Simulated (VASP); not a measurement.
# PbI2: GW quasiparticle gap, part 3 of 3

How does the gap of PbI2 change from the starting functional to GW? The cell is of the CdI2 type, one of the forms listed for this formula, which need not be the common one. The start is a cell from a database of measured crystal structures.

VASP 6.6.1, plane waves and PAW; the level of theory is named at each step.

So far, gap on the k-mesh (eV): step 3 (empty bands, functional PBE) 2.21; step 6 (another starting point, HSE06) 2.94.

## Step 8: G0W0

This step: G0W0 on HSE06; plane waves and PAW (Pb_d_GW, I_GW) (VASP 6.6.1).

G0W0 keeps orbitals and screening fixed and shifts each of the lowest NBANDSGW levels once.

File INCAR:

```
SYSTEM = PbI2
PREC = Accurate
ENCUT = 300
ISMEAR = 0
SIGMA = 0.01
LREAL = .FALSE.
LHFCALC = .TRUE.
AEXX = 0.25
GGA = PE
HFSCREEN = 0.2
LASPH = .TRUE.
NBANDS = 632
PRECFOCK = Fast
ALGO = EVGW0
NELMGW = 1
ENCUTGW = 170
NOMEGA = 48
NBANDSGW = 24
LWAVE = .FALSE.
LCHARG = .FALSE.
```

File POSCAR:

```
PbI2
1.0
    4.5550000000      0.0000000000      0.0000000000
   -2.2775000000      3.9447457142      0.0000000000
    0.0000000000      0.0000000000      6.9770000000
Pb I
1 2
Direct
    0.0000000000      0.0000000000      0.0000000000
    0.3333333333      0.6666666667      0.2650000000
    0.6666666667      0.3333333333      0.7350000000
```

File KPOINTS:

```
Automatic mesh
0
Gamma
3 3 4
0 0 0
```

The projector-augmented-wave data sets are Pb_d_GW and I_GW (PBE family, release 64).

The run starts from files that an earlier step left in the folder.

Started as:

```console
mpirun -np 8 vasp_std
```

The log of the run:

```text
[banner, memory and clock lines left out]
running    8 mpi-ranks, on    1 nodes
 distrk:  each k-point on    8 cores,    1 groups
 distr:  one band on    1 cores,    8 groups

 POSCAR found type information on POSCAR PbI
 POSCAR found :  2 types and       3 ions
 [... a notice as in an earlier step ...]

|                                                                             |
|           W    W    AA    RRRRR   N    N  II  N    N   GGGG   !!!           |
|           W    W   A  A   R    R  NN   N  II  NN   N  G    G  !!!           |
|           W    W  A    A  R    R  N N  N  II  N N  N  G       !!!           |
|           W WW W  AAAAAA  RRRRR   N  N N  II  N  N N  G  GGG   !            |
|           WW  WW  A    A  R   R   N   NN  II  N   NN  G    G                |
|           W    W  A    A  R    R  N    N  II  N    N   GGGG   !!!           |
|                                                                             |
|     The default for ENCUTGWSOFT is different in this version of VASP.       |
|     please manually set ENCUTGWSOFT =170 in the INCAR file.                 |
|                                                                             |

 LDA part: xc-table for (Slater+PW92), standard interpolation
 found WAVECAR, reading the header
 POSCAR, INCAR and KPOINTS ok, starting setup
 FFT: planning ... GRIDC
 FFT: planning ... GRID_SOFT
 FFT: planning ... GRID
 reading WAVECAR
 the WAVECAR file was read successfully
 initial charge from wavefunction
 available memory per node:     55.11 GB, setting MAXMEM to     56434

 The Fermi energy was updated, please check that it is located mid-gap
 values below the HOMO (VB) or above the LUMO (CB) will cause erroneous energies
 E-fermi :   2.7630

 calculate exact exchange contribution
 the WAVEDER file was read successfully
|                                                                             |
|           W    W    AA    RRRRR   N    N  II  N    N   GGGG   !!!           |
|           W    W   A  A   R    R  NN   N  II  NN   N  G    G  !!!           |
|           W    W  A    A  R    R  N N  N  II  N N  N  G       !!!           |
|           W WW W  AAAAAA  RRRRR   N  N N  II  N  N N  G  GGG   !            |
|           WW  WW  A    A  R   R   N   NN  II  N   NN  G    G                |
|           W    W  A    A  R    R  N    N  II  N    N   GGGG   !!!           |
|                                                                             |
|     Automatic setting of frequency mesh for GW failed. Frequency mesh       |
|     properly not suitable for determining QP energies. Consider             |
|     increasing number of kpoints.                                           |
|                                                                             |

energies w=
    0.000    0.000    2.127    0.000    4.246    0.000    6.348    0.000
    8.429    0.000   10.481    0.000   12.500    0.000   14.486    0.000
   16.435    0.000   18.350    0.000   20.231    0.000   22.081    0.000
   23.904    0.000   25.704    0.000   27.487    0.000   29.257    0.000
   31.022    0.000   32.786    0.000   34.558    0.000   36.344    0.000
   38.154    0.000   39.995    0.000   41.877    0.000   43.811    0.000
   45.809    0.000   47.884    0.000   50.052    0.000   52.330    0.000
   54.740    0.000   57.305    0.000   60.054    0.000   63.024    0.000
   66.255    0.000   69.801    0.000   73.727    0.000   78.118    0.000
   83.078    0.000   88.749    0.000   95.317    0.000  103.034    0.000
  112.254    0.000  123.483    0.000  137.479    0.000  155.415    0.000
  179.228    0.000  212.338    0.000  261.417    0.000  341.468    0.000
 responsefunction array rank=     648
 LDA part: xc-table for (Slater+PW92), standard interpolation

 min. memory requirement per mpi rank    541.0 MB, per node   4328.2 MB

 allocating   6 responsefunctions rank=   648
 shmem allocating  48 responsefunctions rank=   648
 response function shared by NCSHMEM nodes    1
 Doing            6  frequencies on each core in blocks of           48
NQ=   1    0.0000    0.0000    0.0000,
|.........|.........|.........|.........|.........|.........|.........|.........
 performed        969000 updates of chi_q(r,r)
 total number of BLAS operations       3049.80 Gflops
NQ=   2    0.3333   -0.0000    0.0000,
|.........|.........|.........|.........|.........|.........|.........|.........
 performed       2727000 updates of chi_q(r,r)
 total number of BLAS operations       8633.25 Gflops
NQ=   3    0.3333    0.3333    0.0000,
|.........|.........|.........|.........|.........|.........|.........|.........
 performed       3939000 updates of chi_q(r,r)
 total number of BLAS operations      12519.64 Gflops
NQ=   4    0.0000    0.0000    0.2500,
|.........|.........|.........|.........|.........|.........|.........|.........
 performed       5151000 updates of chi_q(r,r)
 total number of BLAS operations      16406.03 Gflops
NQ=   5    0.3333   -0.0000    0.2500,
|.........|.........|.........|.........|.........|.........|.........|.........
 performed       6909000 updates of chi_q(r,r)
 total number of BLAS operations      22007.22 Gflops
NQ=   6    0.0000    0.3333    0.2500,
|.........|.........|.........|.........|.........|.........|.........|.........
 performed       8606000 updates of chi_q(r,r)
 total number of BLAS operations      27415.15 Gflops
NQ=   7    0.3333    0.3333    0.2500,
|.........|.........|.........|.........|.........|.........|.........|.........
 performed       9879000 updates of chi_q(r,r)
 total number of BLAS operations      31612.89 Gflops
NQ=   8    0.0000    0.0000    0.5000,
|.........|.........|.........|.........|.........|.........|.........|.........
 performed      10848000 updates of chi_q(r,r)
 total number of BLAS operations      34770.64 Gflops
NQ=   9    0.3333   -0.0000    0.5000,
|.........|.........|.........|.........|.........|.........|.........|.........
 performed      12606000 updates of chi_q(r,r)
 total number of BLAS operations      40354.09 Gflops
NQ=  10    0.3333    0.3333    0.5000,
|.........|.........|.........|.........|.........|.........|.........|.........
 performed      13818000 updates of chi_q(r,r)
 total number of BLAS operations      44203.73 Gflops
 resolving degeneracies of screened two electron integrals

 calculate QP shifts <psi_nk| G(iteration)W_0 |psi_nk>: iteration 1
 entering main loop
```

It took 5.3 min on 8 MPI ranks of Intel Xeon Platinum 8488C (Sapphire Rapids), shared host; peak memory 5.6 GiB; 42 min of CPU time.

Parts of OUTCAR (step 8):

```text
   NELECT =      30.0000    total number of electrons

 E-fermi :   2.7630

 QP shifts <psi_nk| G(iteration)W_0 |psi_nk>: iteration 1
 for sc-GW calculations column KS-energies equals QP-energies in previous step
 and V_xc(KS)=  KS-energies - (<T + V_ion + V_H > + <T+V_H+V_ion>^1  + <V_x>^1)
 k-point   1 :       0.0000    0.0000    0.0000
  band No.  KS-energies  QP-energies   sigma(KS)   V_xc(KS)     V^pw_x(r,r')   Z            occupation Imag(sigma)
    ...
     12       0.0901      -0.9127     -13.0614     -11.8621     -14.1448       0.8362       2.0000       0.5731
     13       0.1624      -0.8686     -13.1024     -11.8670     -14.2135       0.8346       2.0000       0.5694
     14       0.1624      -0.8686     -13.1024     -11.8670     -14.2135       0.8346       2.0000       0.5694
     15       0.4504      -0.4952     -13.1200     -11.9875     -14.0956       0.8349       2.0000       0.5461
     16       4.4670       4.7060      -8.1064      -8.3852      -5.0927       0.8571       0.0000      -0.5078
     17       5.3987       5.5976      -9.0323      -9.2654      -5.9363       0.8537       0.0000      -0.5355
     18       5.3987       5.5976      -9.0323      -9.2654      -5.9363       0.8537       0.0000      -0.5355
     19       8.5159       8.7361      -6.4440      -6.6978      -3.1423       0.8678       0.0000      -0.6039
    ...

 k-point   2 :       0.3333   -0.0000    0.0000
  band No.  KS-energies  QP-energies   sigma(KS)   V_xc(KS)     V^pw_x(r,r')   Z            occupation Imag(sigma)
    ...
     12      -0.8772      -1.9479     -12.6287     -11.3510     -13.8953       0.8380       2.0000       0.6495
     13       0.0780      -0.9405     -12.7522     -11.5352     -13.7530       0.8369       2.0000       0.5525
     14       0.3683      -0.6397     -13.1759     -11.9681     -14.2082       0.8346       2.0000       0.5460
     15       0.9323      -0.1207     -13.0788     -11.8240     -13.6714       0.8392       2.0000       0.4535
     16       4.9059       5.1314      -8.3573      -8.6204      -5.3658       0.8573       0.0000      -0.5027
     17       5.7441       5.9644      -9.1003      -9.3582      -6.0417       0.8543       0.0000      -0.5303
     18       6.3177       6.5876      -9.3026      -9.6187      -6.1609       0.8539       0.0000      -0.5624
     19       7.4713       7.7115      -6.4087      -6.6865      -3.2931       0.8644       0.0000      -0.5668
    ...

[... 8 parts as in an earlier step ...]

[... 8 further parts left out ...]
```

Numbers from this step:

```yaml
quasiparticle_gap_on_the_mesh: 4.196 eV
smallest_direct_quasiparticle_gap_on_the_mesh: 4.196 eV
gap_of_the_starting_orbitals_on_the_mesh: 2.941 eV
```

GW takes the gap from 2.941 to 4.196 eV. Spin-orbit coupling is left out. The value holds for 632 bands, ENCUTGW = 170 eV and this mesh, and isn't shown to be converged in them. VASP warns that the automatic setting of its frequency mesh failed and advises more k points, so the value is in doubt.

## Step 9: What came out

```json
{"G0W0 on HSE06, 632 bands, ENCUTGW 170 eV, NOMEGA 48, mesh 3×3×4": "2.941 → 4.196 eV"}
```

**Reading.** G0W0 gives a quasiparticle gap of 4.196 eV on the mesh, 1.26 eV over the HSE06 gap on the same mesh. On this mesh the starting valence top lies at (0, 0, 0.5) and the conduction bottom at (0, 0, 0.5), so the starting gap is direct. Both points lie on the GW mesh. Bands, response cutoff and mesh weren't tested for convergence. The evGW0 run ended without a result (crashed). With Pb_d_GW the G0W0 gap depends strongly on the data set, and sets that hold fewer semicore states can leave it several tenths of an eV too wide. In Pb_d_GW the d shell is in the valence without all the semicore s and p states of the same shell; those stay frozen in the core, and how far that moves the GW gap wasn't tested here. Spin-orbit coupling is left out; with Pb and I in the cell it can split or shift band edges, by an amount that depends on which atoms form them and isn't tested here, and in small-gap compounds of such heavy atoms it can invert the bands. VASP warned that the automatic setting of its frequency mesh failed, and advised more k points, in all GW runs. Those values are in doubt. Not tabulated here, as repeats of values shown or as unfit to read for their mesh, reference level or band range: eps2 curves (empty bands); eps1 curves and static values (empty bands); gaps (empty bands).

## A fault in the set-up: too few frequencies

One thing was left open. The log of the run of step 8 says:

```text
 -----------------------------------------------------------------------------
|                                                                             |
|           W    W    AA    RRRRR   N    N  II  N    N   GGGG   !!!           |
|           W    W   A  A   R    R  NN   N  II  NN   N  G    G  !!!           |
|           W    W  A    A  R    R  N N  N  II  N N  N  G       !!!           |
|           W WW W  AAAAAA  RRRRR   N  N N  II  N  N N  G  GGG   !            |
|           WW  WW  A    A  R   R   N   NN  II  N   NN  G    G                |
|           W    W  A    A  R    R  N    N  II  N    N   GGGG   !!!           |
|                                                                             |
|     Automatic setting of frequency mesh for GW failed. Frequency mesh       |
|     properly not suitable for determining QP energies. Consider             |
|     increasing number of kpoints.                                           |
|                                                                             |
 -----------------------------------------------------------------------------
```

The input set NOMEGA = 48 and nothing else about the grid, which reaches 341 eV with a spacing of 2.05 eV near 10 eV. Its first step, 2.13 eV, is too large beside a starting gap of 2.94 eV. The warning suggests more k points, but the grid itself can be refined on the same mesh. A coarse grid also brings a wide broadening, because the default CSHIFT goes as OMEGAMAX/NOMEGA, and that shifts the quasiparticle levels.

The rerun takes more frequencies, sets the end of the grid's dense part (OMEGAMAX), and fixes CSHIFT so that grid and broadening can be tested one at a time. After a fresh ground state and empty bands, the GW step runs with these changes:

```diff
-NOMEGA = 48
+NOMEGA = 384
+MAXMEM = 1400
+OMEGAMAX = 30
+CSHIFT = 0.2
```

MAXMEM only caps each rank's memory. Started by `mpirun -np 8 vasp_std`, it gives these band edges in OUTCAR:

```text
 k-point   8 :       0.0000    0.0000    0.5000
  band No.  KS-energies  QP-energies   sigma(KS)   V_xc(KS)     V^pw_x(r,r')   Z            occupation Imag(sigma)
    ...
     15       1.2926       0.5564     -12.9488     -12.0166     -13.7227       0.7898       2.0000       0.0210
     16       4.2334       4.0724      -8.4390      -8.2411      -5.0087       0.8134       0.0000      -0.0359
```

All runs of the test:

| run | NOMEGA | OMEGAMAX (eV) | CSHIFT (eV) | spacing near 10 eV (eV) | grid warning | gap (eV) | wall time |
| --- | --- | --- | --- | --- | --- | --- | --- |
| first run | 48 | default | default | 2.05 | yes | 4.196 | 5.3 min |
| the same again | 48 | default | default | 2.05 | yes | 4.196 | 7.7 min |
| test | 192 | 30 | 0.4 | 0.30 | no | 3.527 | 7.4 min |
| test | 192 | 30 | 0.2 | 0.30 | no | 3.516 | 8.2 min |
| rerun | 384 | 30 | 0.2 | 0.15 | no | 3.516 | 10 min |

Doubling the grid from 192 to 384 points moves the gap by under 1 meV, and the warning is gone. Halving the broadening from 0.4 to 0.2 eV moves it by 11 meV. The rerun is thus converged in the frequency integration to about 0.02 eV. The first run was on 8 MPI ranks of Intel Xeon Platinum 8488C (Sapphire Rapids), shared host. The new runs used another build of VASP 6.6.1, on 8 MPI ranks of AMD EPYC (Zen 3) in a virtual machine, shared host.

The quasiparticle gap on this mesh is 3.52 eV, not 4.20 eV: the first grid put it 0.68 eV (19 %) too high. The GW correction to the starting gap is +0.58 eV in place of +1.26 eV. Anything else that rests on VASP's first quasiparticle levels still carries the first grid's error. Convergence in the bands, the response cutoff and the k mesh is a separate matter, which this test doesn't settle.

[Lines on the potential files, build, host, timing and source positions are cut from VASP's logs without a mark.]

[Logs are printed without paths, hosts, clocks, repeated set-up lines and the standing remarks that a program may print on its own settings, such as how far it seeks lower states.]

[Hosts, paths, dates, database ids (printed as entryN), source tags and the programs' standing remarks are cut or masked in the printed files.]

[Pressures printed for these runs are not shown converged in the cutoff: they can be off by several GPa and have the wrong sign.]

[In band tables of VASP the shares of atoms and orbitals are scaled to a sum of 1 inside the atoms' spheres.]
